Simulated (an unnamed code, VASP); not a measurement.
**W: VASP beside the unnamed code**

Aim: how closely do two programs agree when they are given the same cell, functional and k mesh? The cell is taken from a series of runs on this material, whose earlier steps may have relaxed, scaled, displaced or heated it; both programs get it as it stands.

Program: the unnamed code. Level of theory: plane waves, with VASP 6.6.1 beside it; PBEsol. Results are calculated unless marked as measured.

### 1. Starting point

The cell holds 5 atoms: 5 W. Its edges and angles: a = 3.080 Å, b = 3.080 Å, c = 36.460 Å, α = 90.0°, β = 90.0°, γ = 90.0°. Vacuum lies along c.

### 2. The unnamed code: zone-centre phonons, PBEsol

The unnamed code runs on its PAW soft_1 files.

Second derivatives magnify differences that forces hide, and they need a tight electronic threshold.

input.yaml

```yaml
crystal:
  lattice:
    - [3.0799851754, 0.0, 0.0]
    - [0.0, 3.0799851754, 0.0]
    - [0.0, 0.0, 36.4599902]
  atoms:
    - { symbol: W, position: [0.0, 0.0, 0.1799194055] }
    - { symbol: W, position: [0.5, 0.5, 0.2206138429] }
    - { symbol: W, position: [0.0, 0.0, 0.2650850959] }
    - { symbol: W, position: [0.5, 0.5, 0.3095563489] }
    - { symbol: W, position: [0.0, 0.0, 0.3502507863] }
  periodic: [true, true, false]
kpoints:
  mp_grid: { grid: [12, 12, 1] }
hamiltonian:
  xc: pbesol
  pseudopotentials: { kind: paw, paw: { folder: soft_1 }, xc_functional: pbe }
scf:
  occupations: { method: methfessel_paxton, width: 0.2 }
output:
  eigenvalues: true
phonons:
  method: dfpt
```

Started as:

```
$ dft run input.yaml --threads 8 --pin off --max-ram 16384MiB --backend cpu --events-out ev --progress --plain --runs-dir out
```

Numbers of over 12 decimals in the logs are rounded to 6 here.

The log of the run:

```text
Warning: crystal.symmetry: narrowed to the stabiliser of the run's FFT grids — unitary ops 16 → 8. A phonons.method: dfpt run fills in the rows of the dynamical matrix that it does not solve by its symmetry operations, which is exact only for operations that map its FFT grids onto themselves: filled in by any other, the frequencies could depend on the order in which like atoms are typed, or, by more than the grids' own error, on where the crystal sits among the grids' points. Excluded: 8 operations. The run can therefore solve more perturbations, solve them on more k-points, or both, and cost more. [rest of the remark cut]
Engine: dft, aarch64-unknown-linux-gnu
Pseudopotentials: kind: paw
Pseudopotential: W, paw, valence charge 14, recommended cutoff 420 eV (normal), soft_1/W.paw
Functional definition: PBEsol
  exchange = pbesol_x
  correlation = pbesol_c
Crystal: 5 atoms, lattice volume = 345.871 Å³
Basis set: ecut = 420 eV, 6801 PW (Γ), exchange–correlation on 48×48×500 points (8 copies of the dense FFT grid, shifted against one another)
Bands: 42, of which v1, the nominal top of the filled ones, is band 35 counted from 1 (34 counted from 0)
Symmetry: 16 space group operations
k-points: 49 of 144 (irreducible under 2 space group operations, time reversal used)
Non-local potential: W, projectors of the file, l = 0: 3, l = 1: 2, l = 2: 2, l = 3: 1
PAW form: soft (Blöchl's): semilocal exchange-correlation on the pseudo side does not see the compensation charge
PAW frozen core: W, regenerated for the run's functional, and the local potential with it (the file was generated under x = pbe(κ = 0.804, μ = 0.219515), c = pbe(β = 0.066725))
PAW one-centre angular grid: W, 590 points (default); XC on 64 Gauss nodes
Initial density: superposition of atomic densities (neutral atoms: chi_scale 0, normalization atom)
Initial wavefunctions: pseudopotential atomic-orbital guess
Functional: x = pbesol(κ = 0.804, μ = 0.123457), c = pbesol(β = 0.046)
SCF iter   1: F=—  HF=-51286.481975 eV  |F-HF|=—  |Δ(HF+E_count)|=         —  Δρ=3.80e-2  dr2=3.50e1  ethr=3.10e-3  ⟨swp⟩=12.1  Hψ=14010  notcnv=0
preconditioner: auto → LDOS  [metal: Δε(μ)=0.022 eV  Ē_g=5.205 eV  σ=0.200 eV  W_gap=0.09  n_scr=44 (ndim 8)  ℏωp=10.9 eV  f_vac=0.709  D(μ)=6.72/eV (n_scr^D=20)  β→1.0]
SCF iter   2: F=—  HF=-51283.303897 eV  |F-HF|=—  |Δ(HF+E_count)|=    3.18e0  S|Δr|=    0.00e0  Δρ=2.25e-2  dr2=4.43e0  ethr=3.10e-3  ⟨swp⟩=5.4  Hψ=6392  notcnv=0  defer=34
SCF iter   3: F=—  HF=-51282.626036 eV  |F-HF|=—  |Δ(HF+E_count)|=   6.78e-1  S|Δr|=    0.00e0  Δρ=6.15e-3  dr2=5.08e-1  ethr=3.10e-3  ⟨swp⟩=4.4  Hψ=5263  notcnv=0  defer=41
SCF iter   4: F=—  HF=-51282.528789 eV  |F-HF|=—  |Δ(HF+E_count)|=   9.72e-2  S|Δr|=    0.00e0  Δρ=1.70e-3  dr2=2.31e-2  ethr=7.26e-4  ⟨swp⟩=3.3  Hψ=4036  notcnv=0  defer=39
SCF iter   5: F=—  HF=-51282.528863 eV  |F-HF|=—  |Δ(HF+E_count)|=   7.41e-5  S|Δr|=    0.00e0  Δρ=6.10e-4  dr2=3.57e-3  ethr=3.31e-5  ⟨swp⟩=3.9  Hψ=4636  notcnv=0  defer=39
SCF iter   6: F=—  HF=-51282.528951 eV  |F-HF|=—  |Δ(HF+E_count)|=   8.82e-5  S|Δr|=    0.00e0  Δρ=1.89e-4  dr2=3.76e-4  ethr=5.10e-6  ⟨swp⟩=3.7  Hψ=4182  notcnv=0  defer=39
SCF iter   7: F=—  HF=-51282.528992 eV  |F-HF|=—  |Δ(HF+E_count)|=   4.10e-5  S|Δr|=    0.00e0  Δρ=7.79e-5  dr2=3.50e-5  ethr=5.37e-7  ⟨swp⟩=3.8  Hψ=4104  notcnv=0  defer=39
SCF iter   8: F=—  HF=-51282.529024 eV  |F-HF|=—  |Δ(HF+E_count)|=   3.22e-5  S|Δr|=    0.00e0  Δρ=2.46e-5  dr2=3.45e-6  ethr=4.99e-8  ⟨swp⟩=3.7  Hψ=4313  notcnv=0  defer=39
SCF iter   9: F=—  HF=-51282.529342 eV  |F-HF|=—  |Δ(HF+E_count)|=   3.18e-4  S|Δr|=    0.00e0  Δρ=6.35e-6  dr2=2.71e-7  ethr=4.93e-9  ⟨swp⟩=3.5  Hψ=4128  notcnv=0  defer=37
SCF iter  10: F=—  HF=-51282.529342 eV  |F-HF|=—  |Δ(HF+E_count)|=   3.77e-7  S|Δr|=    0.00e0  Δρ=2.21e-6  dr2=2.31e-8  ethr=3.87e-10  ⟨swp⟩=4.1  Hψ=4930  notcnv=0  defer=37
SCF iter  11: F=—  HF=-51282.529342 eV  |F-HF|=—  |Δ(HF+E_count)|=   8.54e-8  S|Δr|=    0.00e0  Δρ=8.22e-7  dr2=3.23e-9  ethr=3.30e-11  ⟨swp⟩=3.8  Hψ=4838  notcnv=0  defer=37
SCF iter  12: F=—  HF=-51282.529342 eV  |F-HF|=—  |Δ(HF+E_count)|=   1.57e-8  S|Δr|=    0.00e0  Δρ=2.56e-7  dr2=2.83e-10  ethr=4.61e-12  ⟨swp⟩=3.9  Hψ=5117  notcnv=0  defer=37
SCF iter  13: F=—  HF=-51282.529342 eV  |F-HF|=—  |Δ(HF+E_count)|=   4.07e-9  S|Δr|=    0.00e0  Δρ=1.06e-7  dr2=8.05e-11  ethr=1.00e-12  ⟨swp⟩=3.8  Hψ=4299  notcnv=0  defer=37
SCF iter  14: F=-51282.529342 eV  HF=-51282.529342 eV  |F-HF|=4.95e-10  |Δ(HF+E_count)|=   2.08e-9  S|Δr|=    0.00e0  Δρ=3.00e-8  dr2=2.71e-12  ethr=1.00e-12  ⟨swp⟩=19.3  Hψ=18865  notcnv=0
SCF 1 converged in 14 iterations: F = -51282.529342 eV  dr2 = 2.71e-12
  greatest PAW one-centre occupation: 0.999 electrons in one spin orbital (limit 2), on the W atom at site 3 (counted from 0), in its partial waves of l = 0
DFPT response loops at Γ: preconditioner auto → none (partly filled bands, converged f_vac=0.711); β = 0.50; Broyden in place of MSR1
SCF converged after 14 iterations
Stability not checked: this state was not tested for a lower state beside it, because cold or Methfessel-Paxton smearing, or corrected tetrahedra, fill the levels in a way that the test cannot read (fill_not_monotonic; see scf.lower_state_search)
Free energy (F): -51282.529342 eV
Harris-Foulkes:  -51282.529342 eV  (|F-HF|=4.95e-10)
Internal energy: -51282.525237 eV  (E = F + TS)
E sigma→0 (E₀):  -51282.528316 eV
Entropy (-TS):   -0.004105 eV (-0.821 meV/atom)
Fermi energy:    -4.334573 eV
--- Per-component energies (eV) ---
  E_band       = -2274.911910
  E_kinetic    = 2113.324668
  E_local      = -307123.243817  (includes V_loc(G=0)·N_el)
  E_nonlocal   = -110.907610
  E_hartree    = 152411.342714
  E_xc         = -1327.128479
  E_vxc        = -1152.332081  (∫ρ·V_xc dr)
  E_paw        = -42257.539013  (= ΣΔE_a)
  E_vpaw       = -824.439341  (= ΣTr[D̂ρ^β])
  E_aug_tail   = 0.000753  (compensation charges beyond the density's cutoff)
  E_ewald      = 145010.516257
  E_core_change = 1.109289  (= ΣΔE_core)
  E_smearing   = -0.004105  (= −TS)
  E_closure    = -0.000000  (closes the sum)
  Σ components = -51282.529342   (vs F -51282.529342, Δ=0.00e0)
--- Band table (eV; the first three rows and the last of 49) ---
  k-point 0: bands = [... 31 lower, -5.0077, -4.9826, -4.7492, -4.6236, -4.5694, -4.1275, -4.1275, -4.1241, ... 3 higher]
  k-point 1: bands = [... 31 lower, -5.0121, -4.9475, -4.7605, -4.6742, -4.5333, -4.4049, -3.6531, -3.5258, ... 3 higher]
  k-point 2: bands = [... 31 lower, -5.2177, -5.1275, -5.0401, -4.9659, -4.1043, -3.9728, -3.3407, -3.2239, ... 3 higher]
  k-point 48: bands = [... 31 lower, -5.1457, -5.1457, -2.3202, -2.3202, -2.2351, -2.0882, -1.6445, -1.6445, ... 3 higher]
--- Phonons (Γ-DFPT): 10 representative perturbations + reference, on 49 of 144 k-points (Σ response iterations 57) ---
  ASR residual: 1.118e-4 → 0.000e0 eV/Å²; symmetrization residual: 1.137e-4 eV/Å²
  The last average, over the group as it would stand without the narrowing to the FFT grids, took up to 3.591e-5 eV/Å² of the zone centre's force constants
  ASR residual per site (eV/Å²): 4.32e-5 4.73e-5 1.12e-4 1.64e-5 1.89e-5
  Γ frequencies (cm⁻¹): 0.00 0.00 0.00 60.23 60.23 86.58 86.58 103.63 150.30 150.30 157.93 172.07 172.07 180.07 200.78
  non-analytic LO–TO correction: not included (Born effective charges unavailable; polar crystals: no LO–TO splitting at Γ)
```

Run time: 3 min. Hardware: 8 threads of Arm Neoverse V1, shared host; peak memory 2.6 GiB.

In the SCF lines HF is the Harris–Foulkes energy and dr2 the Hartree energy of the density residual, in eV; the loop may stop once dr2 is under the threshold and the program's other checks hold. Hψ counts applications of the Hamiltonian.

### 3. VASP: zone-centre phonons, PBEsol

The same cell, functional, mesh and smearing now go to VASP, with its own data sets.

Lines of VASP's logs that name or quote its potential files are left out.

INCAR

```
SYSTEM = W
PREC = Accurate
ENCUT = 600
EDIFF = 1E-08
NELM = 120
ISMEAR = 1
SIGMA = 0.2
LREAL = .FALSE.
ALGO = Normal
GGA = PS
NBANDS = 21
LASPH = .TRUE.
LORBIT = 11
LWAVE = .FALSE.
LCHARG = .FALSE.
ISIF = 2
LDIPOL = .TRUE.
IDIPOL = 3
DIPOL = 0.5 0.5 0.265
LVHAR = .TRUE.
IBRION = 8
GGA_COMPAT = .FALSE.
NELMDL = -8
KPAR = 2
```

POSCAR

```
W
1.0
    3.0799851754      0.0000000000      0.0000000000
    0.0000000000      3.0799851754      0.0000000000
    0.0000000000      0.0000000000     36.4599902000
W
5
Direct
    0.0000000000      0.0000000000      0.1799194055
    0.5000000000      0.5000000000      0.2206138429
    0.0000000000      0.0000000000      0.2650850959
    0.5000000000      0.5000000000      0.3095563489
    0.0000000000      0.0000000000      0.3502507863
```

KPOINTS

```
Automatic mesh
0
Gamma
12 12 1
0 0 0
```

Potentials, in the order of the species: W (PBE family, release 64).

Started as:

```
$ mpirun -np 2 vasp_std
```

The log of the run:

```text
[banner, memory and clock lines left out]
running    2 mpi-ranks, on    1 nodes
 distrk:  each k-point on    1 cores,    2 groups
 distr:  one band on    1 cores,    1 groups

 POSCAR found type information on POSCAR W
 POSCAR found :  1 types and       5 ions
|                                                                             |
|               ----> ADVICE to this user running VASP <----                  |
|                                                                             |
|     You enforced a specific xc type in the INCAR file but a different       |
|     [... a line on the potential file left out ...]
|     I HOPE YOU KNOW WHAT YOU ARE DOING!                                     |
|                                                                             |

 LDA part: xc-table for (Slater+PW92), standard interpolation
 POSCAR, INCAR and KPOINTS ok, starting setup
 FFT: planning ... GRIDC
 FFT: planning ... GRID_SOFT
 FFT: planning ... GRID
 WAVECAR not read
 entering main loop
       N       E                     dE             d eps       ncg     rms          rms(c)
DAV:   1     0.189137876115E+03    0.18914E+03   -0.10646E+04  1176   0.117E+03
DAV:   2    -0.416609604749E+02   -0.23080E+03   -0.21877E+03  1810   0.220E+02
DAV:   3    -0.676565876001E+02   -0.25996E+02   -0.24919E+02  1386   0.809E+01
DAV:   4    -0.691558312331E+02   -0.14992E+01   -0.14290E+01  1923   0.183E+01
DAV:   5    -0.692054713335E+02   -0.49640E-01   -0.49019E-01  1910   0.314E+00
DAV:   6    -0.692069502371E+02   -0.14789E-02   -0.14739E-02  2011   0.456E-01
DAV:   7    -0.692070015129E+02   -0.51276E-04   -0.51209E-04  1907   0.740E-02
DAV:   8    -0.692070048838E+02   -0.33709E-05   -0.33692E-05  2024   0.131E-02    0.454E+01
DAV:   9    -0.673322093225E+02    0.18748E+01   -0.34405E+01  1884   0.243E+01    0.246E+01
DAV:  10    -0.883788403864E+02   -0.21047E+02   -0.21194E+02  2029   0.694E+01    0.220E+01
DAV:  11    -0.633536313653E+02    0.25025E+02   -0.12869E+02  2016   0.496E+01    0.365E+00
DAV:  12    -0.641292912745E+02   -0.77566E+00   -0.90263E+00  1769   0.151E+01    0.417E+00
DAV:  13    -0.640643164956E+02    0.64975E-01   -0.84381E-01  1837   0.432E+00    0.290E+00
DAV:  14    -0.640685560341E+02   -0.42395E-02   -0.50096E-02  1723   0.124E+00    0.267E+00
[...]
DAV:  27    -0.640389156486E+02   -0.38048E-05   -0.28640E-06  1911   0.830E-03    0.510E-03
DAV:  28    -0.640389170734E+02   -0.14248E-05   -0.53220E-07  1976   0.372E-03    0.264E-03
DAV:  29    -0.640389199697E+02   -0.28963E-05   -0.41978E-07  1836   0.313E-03    0.306E-03
DAV:  30    -0.640389204536E+02   -0.48397E-06   -0.66878E-08  1472   0.145E-03    0.162E-03
DAV:  31    -0.640389206427E+02   -0.18907E-06   -0.66302E-08  1815   0.125E-03    0.203E-04
DAV:  32    -0.640389207350E+02   -0.92262E-07   -0.20929E-09   934   0.362E-04    0.160E-04
DAV:  33    -0.640389207927E+02   -0.57729E-07   -0.84309E-10   883   0.258E-04    0.105E-04
DAV:  34    -0.640389207926E+02    0.12733E-09   -0.15536E-11   873   0.192E-04
   1 F= -.64038921E+02 E0= -.64037514E+02  d E =-.422111E-02
 Linear response reoptimize wavefunctions to high precision
DAV:   1    -0.640389208388E+02   -0.46269E-07   -0.17877E-11   993   0.919E-05
DAV:   2    -0.640389208388E+02    0.23647E-10    0.44556E-10   878   0.587E-05
 Linear response DOF=           6
 Linear response progress:
  Degree of freedom:   1/  6
       N       E                     dE             d eps       ncg     rms          rms(c)
RMM:   1    -0.117122619441E+00   -0.11712E+00   -0.88361E-02  3315   0.160E+00
RMM:   2    -0.117399705496E+00   -0.27709E-03   -0.27500E-03  3221   0.280E-01    0.151E-01
RMM:   3    -0.116922862782E+00    0.47684E-03   -0.10018E-03  3601   0.111E-01    0.894E-02
[...]
RMM:  19    -0.147197567229E+00    0.34042E-06    0.22579E-07  2399   0.262E-04    0.352E-05
RMM:  20    -0.147197366169E+00    0.20106E-06    0.23504E-08  2389   0.212E-04    0.356E-05
RMM:  21    -0.147197143541E+00    0.22263E-06    0.11733E-07  2561   0.155E-04    0.380E-05
RMM:  22    -0.147196980414E+00    0.16313E-06    0.44412E-09  2530   0.123E-04    0.191E-05
RMM:  23    -0.147196818005E+00    0.16241E-06   -0.27823E-08  2570   0.121E-04    0.448E-06
RMM:  24    -0.147196766765E+00    0.51240E-07    0.22028E-09  2651   0.115E-04    0.247E-06
RMM:  25    -0.147196749643E+00    0.17122E-07    0.70643E-09  2647   0.113E-04    0.839E-07
RMM:  26    -0.147196750027E+00   -0.38357E-09   -0.14192E-08  2533   0.112E-04    0.472E-07
 first order change of Fermi-energy   0.25978E+00
 force on displaced ion       1 direction 3 :  -0.000   0.000 -10.639
 Linear response progress:
  Degree of freedom:   3/  6
       N       E                     dE             d eps       ncg     rms          rms(c)
RMM:   1    -0.114979865831E+00   -0.11498E+00   -0.84262E-02  3861   0.170E+00
RMM:   2    -0.115058110192E+00   -0.78244E-04   -0.39862E-03  3334   0.347E-01    0.188E-01
RMM:   3    -0.114771962139E+00    0.28615E-03   -0.10763E-03  3698   0.117E-01    0.110E-01
RMM:   4    -0.114909673082E+00   -0.13771E-03   -0.35067E-04  3318   0.103E-01    0.273E-02
RMM:   5    -0.115097327449E+00   -0.18765E-03   -0.21624E-04  4061   0.442E-02    0.714E-02
RMM:   6    -0.114911041330E+00    0.18629E-03   -0.90221E-05  3861   0.334E-02    0.566E-03
[...]
Degree of freedom:   4/  6
       N       E                     dE             d eps       ncg     rms          rms(c)
RMM:   1    -0.177354003050E+00   -0.17735E+00    0.32158E-01  3310   0.291E+00
RMM:   2    -0.226599876431E+00   -0.49246E-01   -0.34790E-02  1938   0.123E+00    0.129E+00
RMM:   3    -0.987043026169E+01   -0.96438E+01   -0.72412E+00  3214   0.735E+00    0.157E+01
[... 7 lines left out ...]
RMM:  11    -0.148976257264E+00   -0.98946E-05   -0.12653E-06  2174   0.509E-03    0.637E-03
RMM:  12    -0.148993378042E+00   -0.17121E-04   -0.38294E-06  2201   0.361E-03    0.441E-03
RMM:  13    -0.149002469017E+00   -0.90910E-05   -0.33742E-06  2249   0.275E-03    0.234E-03
RMM:  14    -0.149009040417E+00   -0.65714E-05   -0.56101E-06  2431   0.187E-03    0.115E-03
[...]
RMM:  20    -0.149019403805E+00    0.46205E-06    0.97409E-08  2385   0.239E-04    0.663E-05
RMM:  21    -0.149018889113E+00    0.51469E-06    0.24446E-07  2374   0.177E-04    0.555E-05
RMM:  22    -0.149018578648E+00    0.31046E-06    0.56517E-09  2443   0.122E-04    0.308E-05
RMM:  23    -0.149018431045E+00    0.14760E-06   -0.12007E-08  2623   0.103E-04    0.162E-05
RMM:  24    -0.149018303190E+00    0.12786E-06   -0.21150E-08  2577   0.991E-05    0.594E-06
RMM:  25    -0.149018255327E+00    0.47863E-07   -0.52982E-08  2646   0.950E-05    0.173E-06
RMM:  26    -0.149018237189E+00    0.18138E-07   -0.21067E-08  2683   0.926E-05    0.893E-07
RMM:  27    -0.149018237647E+00   -0.45876E-09   -0.35768E-08  2473   0.914E-05    0.116E-06
 first order change of Fermi-energy  -0.10593E+00
 force on displaced ion       2 direction 3 :  -0.000   0.000 -16.472
 Linear response progress:
  Degree of freedom:   5/  6
       N       E                     dE             d eps       ncg     rms          rms(c)
RMM:   1    -0.114008231667E+00   -0.11401E+00   -0.82345E-02  3910   0.160E+00
RMM:   2    -0.113193887831E+00    0.81434E-03   -0.30765E-03  3291   0.323E-01    0.160E-01
RMM:   3    -0.112743330122E+00    0.45056E-03   -0.70923E-04  3426   0.110E-01    0.937E-02
[... 12 lines left out ...]
RMM:  16    -0.112720639250E+00   -0.73364E-09    0.43473E-07  4133   0.894E-05    0.141E-07
RMM:  17    -0.112720639300E+00   -0.49781E-10    0.43828E-07  3666   0.892E-05    0.109E-07
RMM:  18    -0.112720639299E+00    0.68226E-12    0.44318E-07  3629   0.892E-05    0.473E-08
 first order change of Fermi-energy  -0.14757E-02
 force on displaced ion       3 direction 1 : -12.734   0.000   0.000
 Linear response progress:
  Degree of freedom:   6/  6
       N       E                     dE             d eps       ncg     rms          rms(c)
RMM:   1    -0.223168495172E+00   -0.22317E+00   -0.20351E-01  3144   0.283E+00
RMM:   2    -0.238314978591E+00   -0.15146E-01   -0.36335E-02  1929   0.115E+00    0.148E+00
RMM:   3    -0.119532204442E+02   -0.11715E+02   -0.89636E+00  3252   0.822E+00    0.173E+01
RMM:   4    -0.164930859962E+00    0.11788E+02   -0.74313E+00  2783   0.749E+00    0.268E-01
RMM:   5    -0.145529331411E+00    0.19402E-01   -0.11380E-02  1869   0.578E-01    0.135E-01
RMM:   6    -0.145930075748E+00   -0.40074E-03   -0.27489E-03  2136   0.181E-01    0.111E-01
RMM:   7    -0.146221848860E+00   -0.29177E-03   -0.22272E-04  1996   0.674E-02    0.345E-02
RMM:   8    -0.146169847609E+00    0.52001E-04   -0.92895E-05  2359   0.310E-02    0.124E-02
RMM:   9    -0.146186997350E+00   -0.17150E-04   -0.20776E-05  2164   0.157E-02    0.710E-03
RMM:  10    -0.146196372357E+00   -0.93750E-05    0.46625E-06  2065   0.841E-03    0.555E-03
RMM:  11    -0.146213128504E+00   -0.16756E-04   -0.15647E-06  2214   0.485E-03    0.393E-03
RMM:  12    -0.146222840445E+00   -0.97119E-05    0.55778E-07  2110   0.300E-03    0.279E-03
RMM:  13    -0.146230253555E+00   -0.74131E-05    0.77207E-06  2302   0.159E-03    0.199E-03
RMM:  14    -0.146241075067E+00   -0.10822E-04    0.10079E-06  2238   0.170E-03    0.911E-04
[...]
RMM:  19    -0.146248768315E+00    0.21400E-07    0.40784E-08  2364   0.237E-04    0.423E-05
RMM:  20    -0.146248424352E+00    0.34396E-06    0.63699E-09  2339   0.218E-04    0.295E-05
RMM:  21    -0.146248131391E+00    0.29296E-06    0.12138E-08  2583   0.140E-04    0.379E-05
RMM:  22    -0.146247865363E+00    0.26603E-06   -0.24987E-08  2399   0.121E-04    0.173E-05
RMM:  23    -0.146247704046E+00    0.16132E-06   -0.43720E-09  2568   0.107E-04    0.928E-06
RMM:  24    -0.146247635845E+00    0.68201E-07    0.10947E-08  2625   0.102E-04    0.457E-06
RMM:  25    -0.146247603758E+00    0.32087E-07   -0.15984E-08  2625   0.100E-04    0.123E-06
RMM:  26    -0.146247598097E+00    0.56610E-08   -0.85293E-10  2606   0.995E-05    0.689E-07
 first order change of Fermi-energy   0.12210E+00
 force on displaced ion       3 direction 3 :  -0.000  -0.000 -17.361
 Linear response finished
```

### Going back: the dipole correction in a response run

The input of VASP's phonon run in step 3 combines linear response (IBRION = 8) with the dipole correction (LDIPOL). VASP doesn't warn of that, but in this version the combination can spoil the modes that move atoms along the normal. The modes show it: a free slab can be moved in any direction at no cost, so three of them must be zero, yet only two lie within 10 cm⁻¹ of zero.

The rerun leaves the dipole correction out. Changes to INCAR:

```diff
-LDIPOL = .TRUE.
-IDIPOL = 3
-DIPOL = 0.5 0.5 0.265
-LVHAR = .TRUE.
```

VASP rounds the bands to 24 for these ranks. The runs side by side:

| run | LDIPOL |
| --- | --- |
| first run | on |
| rerun | off |
| finite displacements | on |

The modes in cm⁻¹, with imaginary ones negative and each column sorted, so that a row need not be the same vibration throughout:

| no. | first run | rerun | finite displacements | unnamed code, unchanged |
| --- | --- | --- | --- | --- |
| 1 | -12.9 | 0.0 | -0.1 | 0.0 |
| 2 | 0.0 | 0.0 | -0.1 | 0.0 |
| 3 | 0.0 | 0.0 | 0.0 | 0.0 |
| 4 | 57.8 | 57.8 | 57.8 | 60.2 |
| 5 | 57.8 | 57.8 | 57.8 | 60.2 |
| 6 | 75.5 | 75.5 | 74.8 | 86.6 |
| 7 | 75.5 | 75.5 | 74.8 | 86.6 |
| 8 | 103.5 | 103.3 | 103.3 | 103.6 |
| 9 | 142.0 | 142.0 | 141.0 | 150.3 |
| 10 | 142.0 | 142.0 | 141.0 | 150.3 |
| 11 | 158.5 | 158.0 | 153.7 | 157.9 |
| 12 | 166.1 | 166.1 | 165.5 | 172.1 |
| 13 | 166.1 | 166.1 | 165.5 | 172.1 |
| 14 | 178.0 | 177.9 | 175.2 | 180.1 |
| 15 | 196.3 | 196.3 | 196.3 | 200.8 |

Finite displacements (IBRION = 6) are an independent check, and do work with the dipole correction. Row by row, the rerun and that check differ by at most 4.3 cm⁻¹. The first run was on 2 MPI ranks of Intel Xeon Platinum 8375C at 2.90GHz (Ice Lake), shared host. The new runs used another build of VASP 6.6.1, on 16 MPI ranks of AMD EPYC (Zen 4) in a virtual machine, shared host.

Row by row, the first run and the rerun differ most at no. 1 (-12.9 against 0.0 cm⁻¹). Row by row, the rerun and the unnamed code differ most at no. 6 (75.5 against 86.6 cm⁻¹), no. 7 (75.5 against 86.6 cm⁻¹) and no. 10 (142.0 against 150.3 cm⁻¹). The new values replace the first ones. The other numbers above are still those of the first settings.

[end of part 1 of 2]

[Lines on the potential files, build, host, timing and source positions are cut from VASP's logs without a mark.]

[Logs are printed without paths, hosts, clocks, repeated set-up lines and the standing remarks that a program may print on its own settings, such as how far it seeks lower states.]

[Hosts, paths, dates, database ids (printed as entryN), source tags and the programs' standing remarks are cut or masked in the printed files.]

[VASP runs that did not converge can be left out without a line of their own.]
